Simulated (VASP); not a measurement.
# In2SiS (P4/mmm) in VASP: further runs

In2SiS is run at these levels: PBE; tasks: relaxation of cell and atoms.

All numbers are computed with VASP 6.6.1; they aren't measurements. Logs are shortened: lines on timing, memory, paths and dates and some standing lists are left out, and cuts for length are marked.

## 1. The cell of the first run

Symmetry: P4/mmm, No. 123, tetragonal system. Conventional cell: a = 5.165 Å, b = 5.165 Å, c = 3.790 Å, α = 90.00°, β = 90.00°, γ = 90.00°. Within 3.4 Å of In (site symmetry mmm) lie 2 S at 2.58 Å and 4 Si at 3.20 Å. Si (site symmetry 4/mmm) has 8 In at 3.20 Å and 2 Si at 3.79 Å and 8 S at 4.11 Å within 4.2 Å. S (site symmetry 4/mmm) has 4 In at 2.58 Å within 3.4 Å.

The cell was generated, and may not be a known phase.

## 2. Relaxation of cell and atoms, PBE

INCAR reads:

```
PREC     = Accurate       # precision mode
ENCUT    = 500            # plane-wave cutoff, eV
EDIFF    = 1E-7           # SCF threshold, eV
ISMEAR   = 0              # smearing method
SIGMA    = 0.15           # smearing width, eV
LREAL    = F              # projectors in reciprocal space
LASPH    = T              # aspherical terms in the spheres
NELM     = 120            # most SCF steps
ALGO     = Normal         # electronic algorithm
ISIF     = 3              # what is computed and relaxed
LWAVE    = F              # write WAVECAR
LCHARG   = F              # write CHGCAR
GGA      = PE             # functional
IBRION   = 2              # ionic algorithm
NSW      = 36             # ionic steps
EDIFFG   = -0.08          # ionic threshold
GGA_COMPAT= F            
NELMIN   = 4
```

KPOINTS reads:

```
regular mesh
0
Gamma
  3 3 4
```

POSCAR reads:

```
In2SiS
1.0
    5.1653682700      0.0000000000      0.0000000000
    0.0000000000      5.1653682700      0.0000000000
    0.0000000000      0.0000000000      3.7901293300
In Si S
2 1 1
Direct
    0.0000000000      0.5000000000      0.0000000000
    0.5000000000      0.0000000000      0.0000000000
    0.0000000000      0.0000000000      0.5000000000
    0.5000000000      0.5000000000      0.0000000000
```

Potentials or basis: VASP PAW PBE potentials, release 64 (In_d, Si, S).

Command:

```bash
$ cat potpaw_PBE.64/In_d/POTCAR potpaw_PBE.64/Si/POTCAR potpaw_PBE.64/S/POTCAR > POTCAR
$ mpirun -np 1 vasp_std > vasp.out
```

OUTCAR:

```text
PREC = Accurate
   ENCUT = 500
   EDIFF = 1E-7
   ISMEAR = 0
   LREAL = F
   LASPH = T
   NELM = 120
   ISIF = 3
   GGA = PE
   IBRION = 2
   NSW = 36
   EDIFFG = -0.08
   NELMIN = 4

 ion  position               nearest neighbor table
   1  0.000  0.500  0.000-   4 2.58   4 2.58   3 3.20   3 3.20   3 3.20   3 3.20   2 3.65   2 3.65
                             2 3.65   2 3.65
   2  0.500  0.000  0.000-   4 2.58   4 2.58   3 3.20   3 3.20   3 3.20   3 3.20   1 3.65   1 3.65
                             1 3.65   1 3.65
   3  0.000  0.000  0.500-   1 3.20   2 3.20   1 3.20   2 3.20   1 3.20   1 3.20   2 3.20   2 3.20

   4  0.500  0.500  0.000-   1 2.58   2 2.58   2 2.58   1 2.58

  LATTYP: Found a simple tetragonal cell.
 ALAT       =     5.1653682700
 C/A-ratio  =     0.7337578139

  Lattice vectors:

 A1 = (   5.1653682700,   0.0000000000,   0.0000000000)
 A2 = (   0.0000000000,   5.1653682700,   0.0000000000)
 A3 = (   0.0000000000,   0.0000000000,   3.7901293300)

Analysis of symmetry for initial positions (statically):
=====================================================================
 Subroutine PRICEL returns:
 Original cell was already a primitive cell.

 Routine SETGRP: Setting up the symmetry group for a
 simple tetragonal supercell.

 Subroutine GETGRP returns: Found 16 space group operations
 (whereof 16 operations were pure point group operations)
 out of a pool of 16 trial point group operations.

The static configuration has the point symmetry D_4h.

Analysis of symmetry for dynamics (positions and initial velocities):
=====================================================================
 Subroutine PRICEL returns:
 Original cell was already a primitive cell.

 Routine SETGRP: Setting up the symmetry group for a
 simple tetragonal supercell.

 Subroutine GETGRP returns: Found 16 space group operations
 (whereof 16 operations were pure point group operations)
 out of a pool of 16 trial point group operations.

The dynamic configuration has the point symmetry D_4h.

 Subroutine INISYM returns: Found 16 space group operations
 (whereof 16 operations are pure point group operations),
 and found     1 'primitive' translations

----------------------------------------------------------------------------------------

                                     Primitive cell

  volume of cell :     101.1246

  direct lattice vectors                    reciprocal lattice vectors
     5.165368270  0.000000000  0.000000000     0.193597039  0.000000000  0.000000000
     0.000000000  5.165368270  0.000000000     0.000000000  0.193597039  0.000000000
[... 81 lines left out ...]
   POTIM  = 0.5000    time-step for ionic-motion
   TEBEG  =    0.0;   TEEND  =   0.0 temperature during run
   PSTRESS=    0.0 pullay stress
   NELECT =      36.0000    total number of electrons
   NUPDOWN=      -1.0000    fix difference up-down
   EMIN   =  10.00;   EMAX   =-10.00  energy-range for DOS
   EFERMI =   0.00;   METHOD = LEGACY
   ISMEAR =     0;   SIGMA  =   0.15  broadening in eV -4-tet -1-fermi 0-gaus
   EFERMI_NEDOS =   21; number of points for ismear=-14 and -15
   IALGO  =     38    algorithm
   IMIX   =      4    mixing-type and parameters
     AMIX     =   0.40;   BMIX     =  1.00
     AMIX_MAG =   1.60;   BMIX_MAG =  1.00
  volume/ion in A,a.u.               =      25.28       170.61
  Fermi-wavevector in a.u.,A,eV,Ry     =   1.160264  2.192581 18.316332  1.346212
  Thomas-Fermi vector in A             =   2.296848
   LORBIT       =      0    0 simple, 1 ext, 2 COOP (PROOUT), +10 PAW based schemes
   GGA     = PE    functional components
   LHFCALC =     F    Hartree Fock is set to
   AEXX    =    0.0000 exact exchange contribution
   IVDW    =     0    specifies the selected vdW correction
   LEPSILON=     F    determine dielectric tensor
   LRPA    =     F    only Hartree local field effects (RPA)
 conjugate gradient relaxation of ions
 non-spin polarized calculation
 Gauss-broadening in eV      SIGMA  =   0.15
  energy-cutoff  :      500.00
  volume of cell :      101.12
 maximum number of plane-waves:      2586
 NGX is ok and might be reduce to    40
   NGX = 19   NGY = 19   NGZ = 13

--------------------------------------- Ionic step        1  -------------------------------------------

 number of electron      35.9999979 magnetization

 Free energy of the ion-electron system (eV)
  ---------------------------------------------------
  ext. energy  EPLUGINS =         0.00000000
  ---------------------------------------------------
  free energy    TOTEN  =       -13.61241120 eV

  energy without entropy =      -13.59627091  energy(sigma->0) =      -13.60434105

------------------------ aborting loop because EDIFF is reached ----------------------------------------

  FORCE on cell =-STRESS in cart. coord.  units (eV):
  Direction    XX          YY          ZZ          XY          YZ          ZX
  --------------------------------------------------------------------------------------
  -------------------------------------------------------------------------------------
  Total        0.3012026      0.3012026     -4.8948126      0.0000000      0.0000000      0.0000000
  in kB        4.7721343      4.7721343    -77.5514708      0.0000000      0.0000000      0.0000000
  external PRESSURE =     -22.6690674 kB  Pullay stress =       0.0000000 kB
[... 63 lines left out ...]
--------------------------------------- Ionic step        3  -------------------------------------------

 number of electron      35.9999999 magnetization

 E-fermi :   6.0024     XC(G=0):  -9.9721

 val. band max:        5.8871635168   @ k =   0.3333   0.3333   0.0000
 cond. band min:       6.0409353607   @ k =   0.3333   0.0000   0.2500
 fundamental gap:      0.1537718440
 Fermi energy:         6.0023864508

 k-point     1 :       0.0000    0.0000    0.0000
  band No.  band energies     occupation
      1      -8.8917      2.00000
      2      -8.2730      2.00000
      3      -8.2525      2.00000
      4      -8.2340      2.00000
      5      -8.1101      2.00000
      6      -8.1045      2.00000
[... 403 lines left out ...]
--------------------------------------- Ionic step        8  -------------------------------------------

 number of electron      36.0000011 magnetization

 Free energy of the ion-electron system (eV)
  ---------------------------------------------------
  ext. energy  EPLUGINS =         0.00000000
  ---------------------------------------------------
  free energy    TOTEN  =       -13.96636588 eV

  energy without entropy =      -13.93087087  energy(sigma->0) =      -13.94861838

 E-fermi :   6.5914     XC(G=0): -10.1314

 val. band max:        6.5840811525   @ k =   0.0000   0.0000   0.5000
 cond. band min:       6.6742832277   @ k =   0.3333   0.3333   0.0000
 fundamental gap:      0.0902020752
 Fermi energy:         6.5914245939

 k-point     1 :       0.0000    0.0000    0.0000
  band No.  band energies     occupation
      1      -8.4171      2.00000
      2      -7.9072      2.00000
      3      -7.9064      2.00000
      4      -7.7810      2.00000
      5      -7.6799      2.00000
      6      -7.6232      2.00000
[... 245 lines left out ...]
  FREE ENERGIE OF THE ION-ELECTRON SYSTEM (eV)
  ---------------------------------------------------
  free  energy   TOTEN  =       -13.9663658826 eV

  energy  without entropy=      -13.9308708707  energy(sigma->0) =      -13.94861838

 reached required accuracy - stopping structural energy minimisation
```

OSZICAR:

```text
N       E                     dE             d eps       ncg     rms          rms(c)
DAV:   1     0.287669748825E+03    0.28767E+03   -0.16607E+04   396   0.184E+03
DAV:   2     0.189516345892E+02   -0.26872E+03   -0.26421E+03   396   0.414E+02
DAV:   3    -0.129302890930E+02   -0.31882E+02   -0.30902E+02   546   0.148E+02
[... 100 lines left out ...]
DAV:   5    -0.139663755054E+02    0.52098E-03   -0.23401E-03   470   0.394E-01    0.114E-01
DAV:   6    -0.139663605846E+02    0.14921E-04   -0.31672E-04   552   0.152E-01    0.917E-02
DAV:   7    -0.139663668351E+02   -0.62505E-05   -0.45610E-05   556   0.661E-02    0.177E-02
DAV:   8    -0.139663658315E+02    0.10036E-05   -0.13180E-05   554   0.323E-02    0.171E-02
DAV:   9    -0.139663658826E+02   -0.51058E-07   -0.95414E-07   458   0.826E-03
   8 F= -.13966366E+02 E0= -.13948618E+02  d E =-.221411E-01
```

CONTCAR:

```text
In2SiS
   1.00000000000000
     5.2940699199642829    0.0000000000000000    0.0000000000000000
     0.0000000000000000    5.2940699199642829    0.0000000000000000
     0.0000000000000000    0.0000000000000000    3.2142011342039840
  In              Si              S
     2     1     1
Direct
     0.0000000000000000    0.5000000000000000    0.0000000000000000
     0.5000000000000000    0.0000000000000000    0.0000000000000000
     0.0000000000000000    0.0000000000000000    0.5000000000000000
     0.5000000000000000    0.5000000000000000    0.0000000000000000

  0.00000000E+00  0.00000000E+00  0.00000000E+00
  0.00000000E+00  0.00000000E+00  0.00000000E+00
  0.00000000E+00  0.00000000E+00  0.00000000E+00
  0.00000000E+00  0.00000000E+00  0.00000000E+00
```

Wall time 2.5 min (1 thread of Intel Xeon 8481C, shared host); peak memory 0.22 GiB.

Results:

```yaml
Free_energy: -13.9664 eV
Relaxed_volume: 22.52 Å³/atom
Relaxed_cell: a = 5.294 Å, b = 5.294 Å, c = 3.214 Å, α = 90.00°, β = 90.00°, γ = 90.00°
Space_group_after_relaxing_to_0.1_Å: P4/mmm (No. 123)
Energy_gained_by_relaxing: 88.5 meV/atom
Ionic_steps: 8
Pressure_after_relaxing: 0.0 GPa
Band_gap_on_the_k_mesh: zero (bands 18 and 19 overlap by 1.58 eV)
```

The path:
```tsv
step	energy change (eV)	largest force (eV/Å)	pressure (GPa)	volume (Å³)
1	0.0000	0.0000	-2.27	101.12
2	-0.2268	0.0000	-1.55	95.85
3	-0.2861	0.0000	-0.68	92.82
4	-0.3261	0.0000	2.54	86.68
5	-0.3293	0.0000	1.34	88.90
6	-0.3318	0.0000	1.89	87.94
7	-0.3487	0.0000	-0.81	91.14
8	-0.3540	0.0000	0.01	90.08
```

Final structure:
```cif
data_structure
_symmetry_space_group_name_H-M 'P 1'
_symmetry_Int_Tables_number 1
_cell_length_a 5.2941
_cell_length_b 5.2941
_cell_length_c 3.2142
_cell_angle_alpha 90.000
_cell_angle_beta 90.000
_cell_angle_gamma 90.000
_cell_volume 90.08
loop_
_atom_site_label
_atom_site_type_symbol
_atom_site_fract_x
_atom_site_fract_y
_atom_site_fract_z
_atom_site_occupancy
In1 In 0.00000 0.50000 0.00000 1
In2 In 0.50000 0.00000 0.00000 1
Si1 Si 0.00000 0.00000 0.50000 1
S1 S 0.50000 0.50000 0.00000 1
```

Levels at points of the mesh, in eV from the Fermi level:
```
           k point  band 15  band 16  band 17  band 18  band 19  band 20  band 21  band 22
(0.00, 0.00, 0.00)    -4.54    -1.64    -1.56    -1.56    -0.13     3.83     4.43     6.48
(0.00, 0.00, 0.50)    -3.71    -3.61    -1.26    -0.01     0.56     0.56     2.19     2.44
```

Caveat: the k points lie up to 0.49 Å⁻¹ apart in the final cell, too coarse for converged energies and pressures of a metal; a cell axis changed by over 15 % at a fixed basis, so the end point is rough; spin-orbit coupling is left out, which moves the levels of the heavy elements.

## 3. Relaxation of cell and atoms, PBE

This run uses another cell than the first one, of 21.65 Å³/atom.

INCAR reads:

```
  PREC = Accurate
  ENCUT = 500
  EDIFF = 1E-7
  ISMEAR = 0
  SIGMA = 0.15
  LREAL = False
  LASPH = True
  NELM = 120
  ALGO = Normal
  ISIF = 3
  LWAVE = False
  LCHARG = False
  GGA = PE
  IBRION = 2
  NSW = 36
  EDIFFG = -0.08
  GGA_COMPAT = False
  NELMIN = 4
```

KPOINTS reads:

```
regular mesh
0
Gamma
  4 4 2
```

POSCAR reads:

```
In2SiS
1.0
    3.3547555000      0.0000000000      0.0000000000
    0.0000000000      3.3547555000      0.0000000000
    0.0000000000      0.0000000000      7.6951849300
In Si S
2 1 1
Direct
    0.0000000000      0.0000000000      0.7614870100
    0.0000000000      0.0000000000      0.2385129900
    0.5000000000      0.5000000000      0.5000000000
    0.5000000000      0.5000000000      0.0000000000
```

Potentials or basis: VASP PAW PBE potentials, release 64 (In_d, Si, S).

Command:

```bash
$ cat potpaw_PBE.64/In_d/POTCAR potpaw_PBE.64/Si/POTCAR potpaw_PBE.64/S/POTCAR > POTCAR
$ mpirun -np 1 vasp_std > vasp.out
```

Wall time 5.7 min (1 thread of Intel Xeon (Emerald Rapids), shared host); peak memory 0.19 GiB.

It converged, with:

* Free energy: -14.1137 eV
* Relaxed volume: 21.08 Å³/atom
* Relaxed cell: a = 3.567 Å, b = 3.567 Å, c = 6.626 Å, α = 90.00°, β = 90.00°, γ = 90.00°
* Space group after relaxing (to 0.1 Å): P4/mmm (No. 123)
* Energy gained by relaxing: 96.3 meV/atom
* Ionic steps: 16
* Pressure after relaxing: 0.0 GPa
* Largest force after relaxing: 0.031 eV/Å

Forces in eV/Å, atoms in the order of the input:
```
In   0.000  0.000 -0.031
In   0.000  0.000  0.031
Si   0.000  0.000  0.000
S    0.000  0.000  0.000
```

The path:
| step | energy change (eV) | largest force (eV/Å) | pressure (GPa) | volume (Å³) |
| --- | --- | --- | --- | --- |
| 1 | 0.0000 | 0.0680 | -0.58 | 86.60 |
| 2 | -0.0064 | 0.0216 | 0.11 | 85.62 |
| 3 | -0.0081 | 0.1128 | 0.70 | 84.84 |
| 4 | -0.0127 | 0.1740 | 0.74 | 84.76 |
| 5 | -0.0376 | 0.2726 | 0.76 | 84.52 |
| 6 | -0.1588 | 0.3049 | 0.42 | 83.93 |
| 7 | -0.3545 | 0.3454 | 1.49 | 82.39 |
| 8 | -0.3518 | 0.3640 | 2.26 | 81.76 |
| 9 | -0.3593 | 0.3478 | 1.86 | 82.08 |
| 10 | -0.3671 | 0.3011 | 1.41 | 82.75 |
| 11 | -0.3672 | 0.2923 | 1.32 | 82.88 |
| 12 | -0.3751 | 0.2398 | 0.82 | 83.48 |
| 13 | -0.3824 | 0.1198 | -0.41 | 85.03 |
| 14 | -0.3825 | 0.1293 | -0.31 | 84.90 |
| 15 | -0.3835 | 0.1037 | -0.23 | 84.75 |
| 16 | -0.3851 | 0.0312 | 0.01 | 84.32 |

Final structure:
```xyz
4
Lattice="3.5673 0.0000 0.0000 0.0000 3.5673 0.0000 0.0000 0.0000 6.6261" Properties=species:S:1:pos:R:3 pbc="T T T"
In    0.0000    3.5673    5.0118
In    3.5673    0.0000    1.6144
Si    1.7837    1.7837    3.3131
S     1.7837    1.7837    0.0000
```

Levels at points of the mesh, in eV from the Fermi level:
```
           k point  band 14  band 15  band 16  band 17  band 18  band 19  band 20  band 21  band 22
(0.00, 0.00, 0.00)    -2.19    -2.08    -2.08    -0.51     1.32     1.32     2.61     3.43     4.35
(0.50, 0.00, 0.00)    -4.88    -4.57    -3.54    -1.22     1.13     2.55     2.66     2.83     4.24
(0.50, 0.50, 0.00)    -5.04    -4.26    -3.01    -1.98    -1.98    -0.85    -0.44    -0.05    -0.05
(0.00, 0.00, 0.50)    -4.17    -1.95    -1.95    -0.04     0.78     0.78     0.78     4.69     5.36
(0.50, 0.00, 0.50)    -6.42    -2.71    -1.96    -1.21    -0.46     0.77     2.48     4.28     4.52
(0.50, 0.50, 0.50)    -4.60    -3.45    -3.36    -3.31    -3.31    -1.94     0.39     2.59     2.59
```

Caveat: the k points lie up to 0.47 Å⁻¹ apart in the final cell; the highest band isn't always empty, so the run may have too few bands; spin-orbit coupling is left out, which moves the levels of the heavy elements.

The gap in the log of VASP goes by the Fermi energy; the results here count the filled bands.

A closer look at the VASP input:

The output of one of the VASP runs behind these results (In2SiS, PBE, 4×4×2 mesh) holds a warning:

```
Your highest band is occupied at some k-points! Unless you are
performing a calculation for an insulator or semiconductor, without
unoccupied bands, you have included TOO FEW BANDS!! Please increase
the parameter NBANDS in file INCAR to ensure that the highest band
is unoccupied at all k-points. It is always recommended to include
a few unoccupied bands to accelerate the convergence of
molecular-dynamics runs (even for insulators or semiconductors),
since the presence of unoccupied bands improves wavefunction
prediction and helps to suppress 'band-crossings'.
```

With 22 bands the highest one wasn't always empty. A run without an empty band can't tell whether further states should be occupied, and if they should, its results are off.

The run was repeated with this line in the INCAR, and nothing else changed:

```
NBANDS = 31
```

The warning no longer appears.

|  | first run | second run |
| --- | --- | --- |
| energy per atom, σ → 0 (eV) | -3.5275 | -3.5275 |
| relaxed volume per atom (Å³) | 21.08 | 21.06 |
| relaxed length of the first cell vector (Å) | 3.567 | 3.565 |
| relaxed length of the third cell vector (Å) | 6.626 | 6.626 |

Here the values hardly move, which could only be known by checking.

Both runs used VASP 6.6.1, the later one in a build with local bug fixes. The second took 142 s on one core of an Intel Xeon 6975P-C, on a shared host.
